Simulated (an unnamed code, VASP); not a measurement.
## InS: VASP beside the unnamed code

Aim: how closely do two programs agree when they are given the same cell, functional and k mesh? The cell is taken from a series of runs on this material, whose earlier steps may have relaxed, scaled, displaced or heated it; both programs get it as it stands.

Method: plane waves, with VASP 6.6.1 beside it; PBEsol, in the unnamed code.

## (1) The structure

The cell holds 4 atoms: 2 In and 2 S. Its edges and angles: a = 3.844 Å, b = 3.902 Å, c = 33.700 Å, α = 90.0°, β = 90.0°, γ = 119.5°. Vacuum lies along c.

## (2) the unnamed code: zone-centre phonons, PBEsol

The unnamed code runs on its PAW soft_1 files.

Second derivatives magnify differences that forces hide, and they need a tight electronic threshold.

The input, input.yaml:

```yaml
crystal:
  lattice:
    - [3.844201171, 0.0, 0.0]
    - [-1.9221005855, 3.3957593888, 0.0]
    - [0.0, 0.0, 33.7]
  atoms:
    - { symbol: In, position: [0.3345034364, 0.6690068727, 0.3676502485] }
    - { symbol: In, position: [0.3345034364, 0.6690068727, 0.2851687426] }
    - { symbol: S, position: [0.6654965636, 0.3309931273, 0.402220978] }
    - { symbol: S, position: [0.6654965636, 0.3309931273, 0.2505980131] }
  periodic: [true, true, false]
kpoints:
  mp_grid: { grid: [9, 9, 1] }
hamiltonian:
  xc: pbesol
  pseudopotentials: { kind: paw, paw: { folder: soft_1 }, xc_functional: pbe }
scf:
  occupations: { method: fixed }
output:
  eigenvalues: true
phonons:
  method: dfpt
```

Command:

```sh
> dft run input.yaml --threads 4 --pin off --max-ram 16384MiB --backend cpu --events-out ev --progress --plain --runs-dir out
```

Numbers of over 12 decimals in the logs are rounded to 6 here.

The log of the run:

```text
Warning: crystal.symmetry: narrowed to the stabiliser of the run's FFT grids — unitary ops 4 → 2. A phonons.method: dfpt run fills in the rows of the dynamical matrix that it does not solve by its symmetry operations, which is exact only for operations that map its FFT grids onto themselves: filled in by any other, the frequencies could depend on the order in which like atoms are typed, or, by more than the grids' own error, on where the crystal sits among the grids' points. Excluded: 2 operations. The run can therefore solve more perturbations, solve them on more k-points, or both, and cost more. [rest of the remark cut]
Engine: dft, aarch64-unknown-linux-gnu
Pseudopotentials: kind: paw
Pseudopotential: In, paw, valence charge 13, recommended cutoff 420 eV (normal), soft_1/In.paw
Pseudopotential: S, paw, valence charge 6, recommended cutoff 420 eV (normal), soft_1/S.paw
Functional definition: PBEsol
  exchange = pbesol_x
  correlation = pbesol_c
Crystal: 4 atoms, lattice volume = 439.919 Å³
Basis set: ecut = 420 eV, 8689 PW (Γ), exchange–correlation on 54×54×480 points (8 copies of the dense FFT grid, shifted against one another)
Bands: 23, of which v1, the nominal top of the filled ones, is band 19 counted from 1 (18 counted from 0)
Symmetry: 4 space group operations
k-points: 25 of 81 (irreducible under 2 space group operations, time reversal used)
Non-local potential: In, projectors of the file, l = 0: 2, l = 1: 2, l = 2: 2, l = 3: 1
Non-local potential: S, projectors of the file, l = 0: 2, l = 1: 2, l = 2: 1
PAW form: soft (Blöchl's): semilocal exchange-correlation on the pseudo side does not see the compensation charge
PAW frozen core: In, regenerated for the run's functional, and the local potential with it (the file was generated under x = pbe(κ = 0.804, μ = 0.219515), c = pbe(β = 0.066725))
PAW frozen core: S, regenerated for the run's functional, and the local potential with it (the file was generated under x = pbe(κ = 0.804, μ = 0.219515), c = pbe(β = 0.066725))
PAW one-centre angular grid: In, 590 points (default); XC on 64 Gauss nodes
PAW one-centre angular grid: S, 110 points (default); XC on 64 Gauss nodes
Initial density: superposition of atomic densities (neutral atoms: chi_scale 0, normalization atom)
Initial wavefunctions: pseudopotential atomic-orbital guess
Functional: x = pbesol(κ = 0.804, μ = 0.123457), c = pbesol(β = 0.046)
SCF iter   1: F=—  HF=-12823.538273 eV  |F-HF|=—  |Δ(HF+E_count)|=         —  Δρ=1.77e-2  dr2=2.73e0  ethr=3.10e-3  ⟨swp⟩=7.3  Hψ=3298  notcnv=0  defer=48
preconditioner: auto → Resta (q_TF=auto, 1.814 Å⁻¹)  ε∞=1.7  [insulator: Δε(μ)=1.908 eV  Ē_g=13.017 eV  n_scr=18 (ndim 8)  ℏωp=10.9 eV  f_vac=0.732  ε∞_Penn≈1.7  vacuum switching on, ρ_ref=1.2e-2 e/Å³]
SCF iter   2: F=—  HF=-12822.912982 eV  |F-HF|=—  |Δ(HF+E_count)|=   6.25e-1  Δρ=9.14e-3  dr2=7.23e-1  ethr=3.10e-3  ⟨swp⟩=5.0  Hψ=1706  notcnv=0  defer=49
SCF iter   3: F=—  HF=-12822.807928 eV  |F-HF|=—  |Δ(HF+E_count)|=   1.05e-1  Δρ=4.64e-3  dr2=1.14e-1  ethr=1.90e-3  ⟨swp⟩=4.6  Hψ=1313  notcnv=0  defer=49
SCF iter   4: F=—  HF=-12822.794659 eV  |F-HF|=—  |Δ(HF+E_count)|=   1.33e-2  Δρ=1.91e-3  dr2=1.49e-2  ethr=3.00e-4  ⟨swp⟩=3.6  Hψ=1239  notcnv=0  defer=50
SCF iter   5: F=—  HF=-12822.793291 eV  |F-HF|=—  |Δ(HF+E_count)|=   1.37e-3  Δρ=3.41e-4  dr2=6.43e-4  ethr=3.93e-5  ⟨swp⟩=3.2  Hψ=1099  notcnv=0  defer=50
SCF iter   6: F=—  HF=-12822.793368 eV  |F-HF|=—  |Δ(HF+E_count)|=   7.73e-5  Δρ=6.65e-5  dr2=1.81e-5  ethr=1.69e-6  ⟨swp⟩=3.3  Hψ=1524  notcnv=0  defer=50
SCF iter   7: F=—  HF=-12822.793378 eV  |F-HF|=—  |Δ(HF+E_count)|=   9.49e-6  Δρ=1.46e-5  dr2=2.15e-6  ethr=4.78e-8  ⟨swp⟩=3.0  Hψ=1253  notcnv=0  defer=50
SCF iter   8: F=—  HF=-12822.793413 eV  |F-HF|=—  |Δ(HF+E_count)|=   3.55e-5  Δρ=4.95e-6  dr2=2.37e-7  ethr=5.65e-9  ⟨swp⟩=3.0  Hψ=1006  notcnv=0  defer=50
SCF iter   9: F=—  HF=-12822.793413 eV  |F-HF|=—  |Δ(HF+E_count)|=   2.95e-8  Δρ=1.03e-6  dr2=5.01e-9  ethr=6.24e-10  ⟨swp⟩=3.1  Hψ=1223  notcnv=0  defer=50
SCF iter  10: F=—  HF=-12822.793413 eV  |F-HF|=—  |Δ(HF+E_count)|=   1.30e-9  Δρ=4.82e-7  dr2=9.29e-10  ethr=1.32e-11  ⟨swp⟩=3.2  Hψ=1499  notcnv=0  defer=50
SCF iter  11: F=-12822.793413 eV  HF=-12822.793413 eV  |F-HF|=4.37e-11  |Δ(HF+E_count)|=  2.31e-10  Δρ=1.15e-7  dr2=6.15e-11  ethr=1.00e-12  ⟨swp⟩=20.2  Hψ=7208  notcnv=0
SCF 1 converged in 11 iterations: F = -12822.793413 eV  dr2 = 6.15e-11
  greatest PAW one-centre occupation: 0.982 electrons in one spin orbital (limit 2), on the In atom at site 1 (counted from 0), in its partial waves of l = 2
DFPT response loops at Γ: preconditioner auto → none (the input reference at scf.mixing.eps_inf says where Resta's filter doesn't serve); β = 0.50; Broyden in place of MSR1
SCF converged after 11 iterations
Free energy (F): -12822.793413 eV
Harris-Foulkes:  -12822.793413 eV  (|F-HF|=4.37e-11)
Internal energy: -12822.793413 eV  (E = F + TS)
E sigma→0 (E₀):  -12822.793413 eV
Fermi energy:    -6.331842 eV
--- Per-component energies (eV) ---
  E_band       = -595.950476
  E_kinetic    = 647.005290
  E_local      = -65016.708096  (includes V_loc(G=0)·N_el)
  E_nonlocal   = 726.766140
  E_hartree    = 31982.076572
  E_xc         = -457.739178
  E_vxc        = -342.242622  (∫ρ·V_xc dr)
  E_paw        = -9461.302315  (= ΣΔE_a)
  E_vpaw       = -574.925431  (= ΣTr[D̂ρ^β])
  E_aug_tail   = 0.000271  (compensation charges beyond the density's cutoff)
  E_ewald      = 28756.512196
  E_core_change = 0.595706  (= ΣΔE_core)
  E_smearing   = -0.000000  (= −TS)
  E_closure    = -0.000000  (closes the sum)
  Σ components = -12822.793413   (vs F -12822.793413, Δ=0.00e0)
--- Band table (eV; the first three rows and the last of 25) ---
  k-point 0: bands = [... 15 lower, -7.1633, -7.1189, -7.0540, -6.4330, -4.6321, -3.2752, -0.9690, -0.8329]
  k-point 1: bands = [... 15 lower, -7.7127, -7.2546, -7.1742, -6.3673, -4.0945, -2.7030, -1.6195, -0.7077]
  k-point 2: bands = [... 15 lower, -8.2413, -7.5691, -7.4548, -6.3811, -3.4376, -2.9232, -1.4548, -1.1162]
  k-point 24: bands = [... 15 lower, -8.8256, -8.6737, -7.9784, -6.7161, -3.2328, -2.9626, -1.9214, -0.9129]
--- Phonons (Γ-DFPT): 12 representative perturbations + reference, on 25 of 81 k-points (Σ response iterations 47) ---
  ASR residual: 1.293e-4 → 0.000e0 eV/Å²; symmetrization residual: 2.821e-5 eV/Å²
  The last average, over the group as it would stand without the narrowing to the FFT grids, took up to 1.310e-5 eV/Å² of the zone centre's force constants
  ASR residual per site (eV/Å²): 1.29e-4 1.25e-4 1.07e-5 4.16e-5
  Γ frequencies (cm⁻¹): 0.00 0.00 0.00 41.97 42.53 134.24 245.98 246.98 248.18 249.08 275.10 283.31
  non-analytic LO–TO correction: not included (Born effective charges unavailable; polar crystals: no LO–TO splitting at Γ)
```

Run time: 1.7 min. Hardware: 4 threads of Arm Neoverse V1, shared host; peak memory 1.4 GiB.

## (3) VASP: zone-centre phonons, PBEsol

The same cell, functional and mesh now go to VASP, with its own data sets.

Lines of VASP's logs that name or quote its potential files are left out.

The input, INCAR:

```
SYSTEM = InS
PREC = Accurate
ENCUT = 500
EDIFF = 1E-08
NELM = 120
ISMEAR = 0
SIGMA = 0.01
LREAL = .FALSE.
ALGO = Normal
GGA = PS
NBANDS = 25
LORBIT = 11
LWAVE = .FALSE.
LCHARG = .FALSE.
ISIF = 2
LDIPOL = .TRUE.
IDIPOL = 3
DIPOL = 0.5 0.5 0.326
LVHAR = .TRUE.
IBRION = 8
LASPH = .TRUE.
GGA_COMPAT = .FALSE.
EFERMI = MIDGAP
NELMDL = -8
KPAR = 2
```

The input, POSCAR:

```
InS
1.0
    3.8442011710      0.0000000000      0.0000000000
   -1.9221005855      3.3957593888      0.0000000000
    0.0000000000      0.0000000000     33.7000000000
In S
2 2
Direct
    0.3345034364      0.6690068727      0.3676502485
    0.3345034364      0.6690068727      0.2851687426
    0.6654965636      0.3309931273      0.4022209780
    0.6654965636      0.3309931273      0.2505980131
```

The input, KPOINTS:

```
Automatic mesh
0
Gamma
9 9 1
0 0 0
```

The projector-augmented-wave data sets are In_d and S (PBE family, release 64).

Command:

```sh
> mpirun -np 2 vasp_std
```

The log of the run:

```text
[banner, memory and clock lines left out]
running    2 mpi-ranks, on    1 nodes
 distrk:  each k-point on    1 cores,    2 groups
 distr:  one band on    1 cores,    1 groups

 POSCAR found type information on POSCAR InS
 POSCAR found :  2 types and       4 ions
|                                                                             |
|               ----> ADVICE to this user running VASP <----                  |
|                                                                             |
|     You enforced a specific xc type in the INCAR file but a different       |
|     [... a line on the potential file left out ...]
|     I HOPE YOU KNOW WHAT YOU ARE DOING!                                     |
|                                                                             |

 LDA part: xc-table for (Slater+PW92), standard interpolation
 POSCAR, INCAR and KPOINTS ok, starting setup
 FFT: planning ... GRIDC
 FFT: planning ... GRID_SOFT
 FFT: planning ... GRID
 WAVECAR not read
 entering main loop
       N       E                     dE             d eps       ncg     rms          rms(c)
DAV:   1     0.304914261973E+03    0.30491E+03   -0.14717E+04  1378   0.114E+03
DAV:   2     0.214570792386E+02   -0.28346E+03   -0.27813E+03  1497   0.290E+02
DAV:   3    -0.164741005311E+02   -0.37931E+02   -0.37621E+02  1734   0.129E+02
DAV:   4    -0.174910883011E+02   -0.10170E+01   -0.10155E+01  1536   0.270E+01
DAV:   5    -0.175308436956E+02   -0.39755E-01   -0.39751E-01  1958   0.477E+00
DAV:   6    -0.175317950049E+02   -0.95131E-03   -0.95102E-03  1857   0.648E-01
DAV:   7    -0.175318207105E+02   -0.25706E-04   -0.25705E-04  2017   0.108E-01
DAV:   8    -0.175318215221E+02   -0.81166E-06   -0.81155E-06  1905   0.186E-02    0.901E+00
DAV:   9    -0.168132990288E+02    0.71852E+00   -0.16950E+00  1681   0.213E+01    0.590E+00
DAV:  10    -0.167978853446E+02    0.15414E-01   -0.72903E-01  1847   0.642E+00    0.128E+00
DAV:  11    -0.167854147758E+02    0.12471E-01   -0.98090E-02  1933   0.369E+00    0.119E+00
DAV:  12    -0.167858223199E+02   -0.40754E-03   -0.97319E-03  1433   0.520E-01    0.388E-01
DAV:  13    -0.167856662712E+02    0.15605E-03   -0.16281E-03  1954   0.435E-01    0.246E-01
DAV:  14    -0.167856691698E+02   -0.28986E-05   -0.63597E-04  1787   0.211E-01    0.502E-02
[...]
DAV:  25    -0.167858987139E+02   -0.22250E-05   -0.55763E-08  1123   0.752E-04    0.961E-04
DAV:  26    -0.167858992626E+02   -0.54868E-06   -0.64792E-09  1125   0.481E-04    0.254E-04
DAV:  27    -0.167858996991E+02   -0.43649E-06   -0.48479E-09  1040   0.278E-04    0.646E-05
DAV:  28    -0.167859001695E+02   -0.47037E-06   -0.75397E-09  1089   0.273E-04    0.106E-04
DAV:  29    -0.167859002510E+02   -0.81535E-07   -0.28376E-10  1164   0.107E-04    0.109E-04
DAV:  30    -0.167859003166E+02   -0.65615E-07   -0.68391E-11  1024   0.876E-05    0.336E-05
DAV:  31    -0.167859003325E+02   -0.15883E-07    0.18042E-10  1000   0.818E-05    0.329E-05
DAV:  32    -0.167859003364E+02   -0.39086E-08    0.30064E-10   887   0.573E-05
   1 F= -.16785900E+02 E0= -.16785900E+02  d E =0.000000E+00
 Linear response reoptimize wavefunctions to high precision
DAV:   1    -0.167859003381E+02   -0.17203E-08    0.29738E-10   872   0.279E-05
DAV:   2    -0.167859003381E+02    0.25466E-10    0.32022E-10   798   0.188E-05
 Linear response DOF=           6
 Linear response progress:
  Degree of freedom:   1/  6
       N       E                     dE             d eps       ncg     rms          rms(c)
RMM:   1    -0.230428722600E+00   -0.23043E+00   -0.74742E-02  2937   0.450E+00
RMM:   2    -0.232425932254E+00   -0.19972E-02   -0.18741E-02  3292   0.107E+00    0.115E-01
RMM:   3    -0.232529851815E+00   -0.10392E-03   -0.25082E-03  3746   0.347E-01    0.511E-02
RMM:   4    -0.232417986136E+00    0.11187E-03   -0.23035E-04  3778   0.119E-01    0.342E-02
RMM:   5    -0.232394087407E+00    0.23899E-04   -0.37627E-05  3838   0.452E-02    0.520E-03
[...]
RMM:   7    -0.232693511177E+00   -0.26770E-05   -0.62616E-06  2451   0.673E-03    0.156E-03
RMM:   8    -0.232695059947E+00   -0.15488E-05   -0.47486E-06  2396   0.311E-03    0.482E-04
RMM:   9    -0.232694015571E+00    0.10444E-05   -0.24395E-06  2474   0.139E-03    0.417E-04
RMM:  10    -0.232693390285E+00    0.62529E-06   -0.10160E-06  2432   0.749E-04    0.734E-05
RMM:  11    -0.232693511614E+00   -0.12133E-06   -0.84535E-07  2414   0.432E-04    0.155E-04
RMM:  12    -0.232693350828E+00    0.16079E-06   -0.32087E-07  2634   0.235E-04    0.116E-04
RMM:  13    -0.232693226241E+00    0.12459E-06   -0.17768E-07  2387   0.140E-04    0.478E-05
RMM:  14    -0.232693222376E+00    0.38658E-08   -0.68947E-08  2503   0.884E-05    0.461E-05
 first order change of Fermi-energy   0.33945E-01
 force on displaced ion       1 direction 2 :   0.000  -5.586   0.126
 Linear response progress:
  Degree of freedom:   3/  6
       N       E                     dE             d eps       ncg     rms          rms(c)
RMM:   1    -0.368613190670E+00   -0.36861E+00    0.36572E-01  1663   0.133E+01
RMM:   2    -0.264474626451E+00    0.10414E+00   -0.32926E-01  2120   0.706E+00    0.808E-01
RMM:   3    -0.247785911035E+00    0.16689E-01   -0.74516E-02  2337   0.240E+00    0.289E-01
RMM:   4    -0.248155136618E+00   -0.36923E-03   -0.81917E-03  2520   0.638E-01    0.244E-01
[...]
RMM:  13    -0.247881436780E+00   -0.11728E-04   -0.84283E-07  2162   0.372E-03    0.128E-03
RMM:  14    -0.247882349692E+00   -0.91291E-06   -0.91644E-07  2528   0.171E-03    0.924E-04
[...]
RMM:  21    -0.247893402433E+00   -0.55723E-08    0.10121E-07  2453   0.102E-04    0.573E-05
RMM:  22    -0.247893153829E+00    0.24860E-06    0.33910E-08  2446   0.952E-05    0.276E-05
RMM:  23    -0.247893007549E+00    0.14628E-06   -0.43075E-10  2439   0.610E-05    0.161E-05
RMM:  24    -0.247892937739E+00    0.69809E-07    0.11390E-08  2429   0.500E-05    0.130E-05
RMM:  25    -0.247892888024E+00    0.49716E-07    0.32423E-09  2442   0.418E-05    0.698E-06
RMM:  26    -0.247892877075E+00    0.10949E-07    0.56611E-10  2429   0.323E-05    0.306E-06
RMM:  27    -0.247892866353E+00    0.10722E-07    0.18415E-09  2322   0.271E-05    0.301E-06
RMM:  28    -0.247892864606E+00    0.17463E-08    0.18580E-10  2113   0.235E-05    0.227E-06
 first order change of Fermi-energy   0.63497E+00
 force on displaced ion       1 direction 3 :  -0.000   0.132  -6.501
 Linear response progress:
  Degree of freedom:   4/  6
       N       E                     dE             d eps       ncg     rms          rms(c)
RMM:   1    -0.106680685702E+00   -0.10668E+00    0.38148E-03  4302   0.189E+00
RMM:   2    -0.101468158904E+00    0.52125E-02   -0.44123E-03  3327   0.656E-01    0.172E-01
RMM:   3    -0.102225496363E+00   -0.75734E-03   -0.14289E-03  3757   0.243E-01    0.596E-02
[... 8 lines left out ...]
RMM:  12    -0.102570495470E+00    0.45859E-07   -0.49361E-08  4212   0.419E-05    0.558E-05
RMM:  13    -0.102570559349E+00   -0.63879E-07   -0.45689E-08  3849   0.299E-05    0.176E-05
RMM:  14    -0.102570570018E+00   -0.10669E-07    0.20528E-08  4041   0.202E-05    0.124E-05
RMM:  15    -0.102570569978E+00    0.40012E-10   -0.15106E-08  3049   0.167E-05    0.715E-06
 first order change of Fermi-energy  -0.10053E-03
 force on displaced ion       3 direction 1 :  -5.741  -0.004   0.001
 Linear response progress:
  Degree of freedom:   5/  6
       N       E                     dE             d eps       ncg     rms          rms(c)
RMM:   1    -0.107112782198E+00   -0.10711E+00    0.51279E-03  2590   0.189E+00
RMM:   2    -0.101823232645E+00    0.52895E-02   -0.50011E-03  2032   0.667E-01    0.176E-01
RMM:   3    -0.102594315037E+00   -0.77108E-03   -0.14565E-03  2286   0.252E-01    0.606E-02
RMM:   4    -0.102847726253E+00   -0.25341E-03   -0.23010E-04  2250   0.949E-02    0.221E-02
RMM:   5    -0.102941762980E+00   -0.94037E-04   -0.30796E-05  2393   0.339E-02    0.104E-02
RMM:   6    -0.102931208282E+00    0.10555E-04   -0.35664E-06  2388   0.989E-03    0.444E-03
RMM:   7    -0.102935921566E+00   -0.47133E-05   -0.36890E-07  2339   0.345E-03    0.141E-03
RMM:   8    -0.102940425145E+00   -0.45036E-05   -0.55946E-08  2420   0.141E-03    0.520E-04
RMM:   9    -0.102940635240E+00   -0.21009E-06    0.17314E-07  2573   0.469E-04    0.346E-04
RMM:  10    -0.102939957016E+00    0.67822E-06   -0.22294E-08  2411   0.213E-04    0.159E-04
RMM:  11    -0.102939748795E+00    0.20822E-06   -0.71384E-07  2512   0.101E-04    0.351E-05
RMM:  12    -0.102939722659E+00    0.26136E-07   -0.29533E-07  2517   0.473E-05    0.262E-05
RMM:  13    -0.102939716502E+00    0.61571E-08   -0.27166E-09  2387   0.285E-05    0.131E-05
 first order change of Fermi-energy  -0.33660E-01
 force on displaced ion       3 direction 2 :   0.000  -5.712   0.122
 Linear response progress:
  Degree of freedom:   6/  6
       N       E                     dE             d eps       ncg     rms          rms(c)
RMM:   1    -0.212570921032E+00   -0.21257E+00   -0.32823E-01  2490   0.647E+00
RMM:   2    -0.139116053931E+00    0.73455E-01   -0.16953E-01  1973   0.357E+00    0.361E-01
RMM:   3    -0.128399755352E+00    0.10716E-01   -0.86455E-03  2117   0.144E+00    0.895E-02
RMM:   4    -0.129014348658E+00   -0.61459E-03   -0.18186E-03  2105   0.529E-01    0.668E-02
RMM:   5    -0.129185359280E+00   -0.17101E-03   -0.41885E-04  2287   0.186E-01    0.474E-02
RMM:   6    -0.129289332840E+00   -0.10397E-03   -0.33867E-04  2199   0.794E-02    0.348E-02
RMM:   7    -0.129347813622E+00   -0.58481E-04   -0.60834E-05  2292   0.401E-02    0.155E-02
RMM:   8    -0.129361212295E+00   -0.13399E-04   -0.15835E-05  2363   0.111E-02    0.153E-02
RMM:   9    -0.129388251009E+00   -0.27039E-04   -0.19263E-06  2022   0.117E-02    0.825E-03
RMM:  10    -0.129436896237E+00   -0.48645E-04   -0.79478E-06  2259   0.126E-02    0.771E-03
RMM:  11    -0.129437655189E+00   -0.75895E-06   -0.15580E-07  2224   0.427E-03    0.316E-03
RMM:  12    -0.129442896365E+00   -0.52412E-05    0.29442E-06  2189   0.177E-03    0.312E-03
RMM:  13    -0.129464181881E+00   -0.21286E-04   -0.10492E-06  2279   0.316E-03    0.159E-03
RMM:  14    -0.129479310570E+00   -0.15129E-04   -0.78291E-07  2049   0.194E-03    0.172E-03
[...]
RMM:  23    -0.129491146202E+00    0.15901E-06   -0.47282E-08  2349   0.758E-05    0.569E-05
RMM:  24    -0.129490927370E+00    0.21883E-06   -0.71380E-09  2179   0.987E-05    0.963E-05
RMM:  25    -0.129490777334E+00    0.15004E-06    0.21244E-08  2327   0.609E-05    0.102E-04
RMM:  26    -0.129490622490E+00    0.15484E-06   -0.93773E-08  2356   0.421E-05    0.708E-06
RMM:  27    -0.129490569067E+00    0.53423E-07   -0.85822E-08  2371   0.264E-05    0.143E-05
RMM:  28    -0.129490545379E+00    0.23688E-07   -0.42478E-08  2139   0.245E-05    0.685E-06
RMM:  29    -0.129490521433E+00    0.23946E-07   -0.42928E-09  2365   0.214E-05    0.278E-06
RMM:  30    -0.129490517496E+00    0.39369E-08   -0.19032E-08  2199   0.187E-05    0.164E-06
 first order change of Fermi-energy  -0.67992E+00
 force on displaced ion       3 direction 3 :   0.000   0.118  -9.443
 Linear response finished
```

## Correction: the dipole correction in a response run

The input of VASP's phonon run in step 3 combines linear response (IBRION = 8) with the dipole correction (LDIPOL). VASP doesn't warn of that, but in this version the combination can spoil the modes that move atoms along the normal. The modes show it: a free slab can be moved in any direction at no cost, so three of them must be zero, yet only two lie within 10 cm⁻¹ of zero.

The rerun leaves the dipole correction out. Changes to INCAR:

```diff
-LDIPOL = .TRUE.
-IDIPOL = 3
-DIPOL = 0.5 0.5 0.326
-LVHAR = .TRUE.
-KPAR = 2
+KPAR = 8
```

KPAR shares the k points among the ranks. The runs side by side:

| run | LDIPOL |
| --- | --- |
| first run | on |
| rerun | off |
| finite displacements | on |

The modes in cm⁻¹, with imaginary ones negative and each column sorted, so that a row need not be the same vibration throughout:

| no. | first run | rerun | finite displacements | unnamed code, unchanged |
| --- | --- | --- | --- | --- |
| 1 | -107.6 | -0.4 | -0.4 | 0.0 |
| 2 | -0.4 | -0.4 | -0.3 | 0.0 |
| 3 | 0.0 | 0.0 | 0.0 | 0.0 |
| 4 | 42.2 | 42.2 | 42.3 | 42.0 |
| 5 | 44.4 | 44.5 | 43.8 | 42.5 |
| 6 | 134.3 | 134.2 | 134.2 | 134.2 |
| 7 | 245.2 | 245.0 | 244.9 | 246.0 |
| 8 | 245.9 | 245.9 | 245.9 | 247.0 |
| 9 | 247.3 | 247.3 | 247.2 | 248.2 |
| 10 | 248.0 | 248.0 | 248.0 | 249.1 |
| 11 | 284.0 | 274.9 | 275.6 | 275.1 |
| 12 | 322.4 | 284.0 | 283.9 | 283.3 |

Finite displacements (IBRION = 6) are an independent check, and do work with the dipole correction. Row by row, the rerun and that check differ by at most 0.8 cm⁻¹. The first run was on 2 MPI ranks of Intel Xeon Platinum 8375C at 2.90GHz (Ice Lake), shared host. The new runs used another build of VASP 6.6.1, on 8 MPI ranks of AMD EPYC (Zen 3) in a virtual machine, shared host.

Row by row, the first run and the rerun differ most at no. 1 (-107.6 against -0.4 cm⁻¹), no. 11 (284.0 against 274.9 cm⁻¹) and no. 12 (322.4 against 284.0 cm⁻¹). Row by row, the rerun and the unnamed code differ by at most 2.0 cm⁻¹. The new values replace the first ones. The other numbers above are still those of the first settings.

(Continued in part 2 of 2.)

[Lines on the potential files, build, host, timing and source positions are cut from VASP's logs without a mark.]

[Logs are printed without paths, hosts, clocks, repeated set-up lines and the standing remarks that a program may print on its own settings, such as how far it seeks lower states.]

[Hosts, paths, dates, database ids (printed as entryN), source tags and the programs' standing remarks are cut or masked in the printed files.]

[VASP runs that did not converge can be left out without a line of their own.]
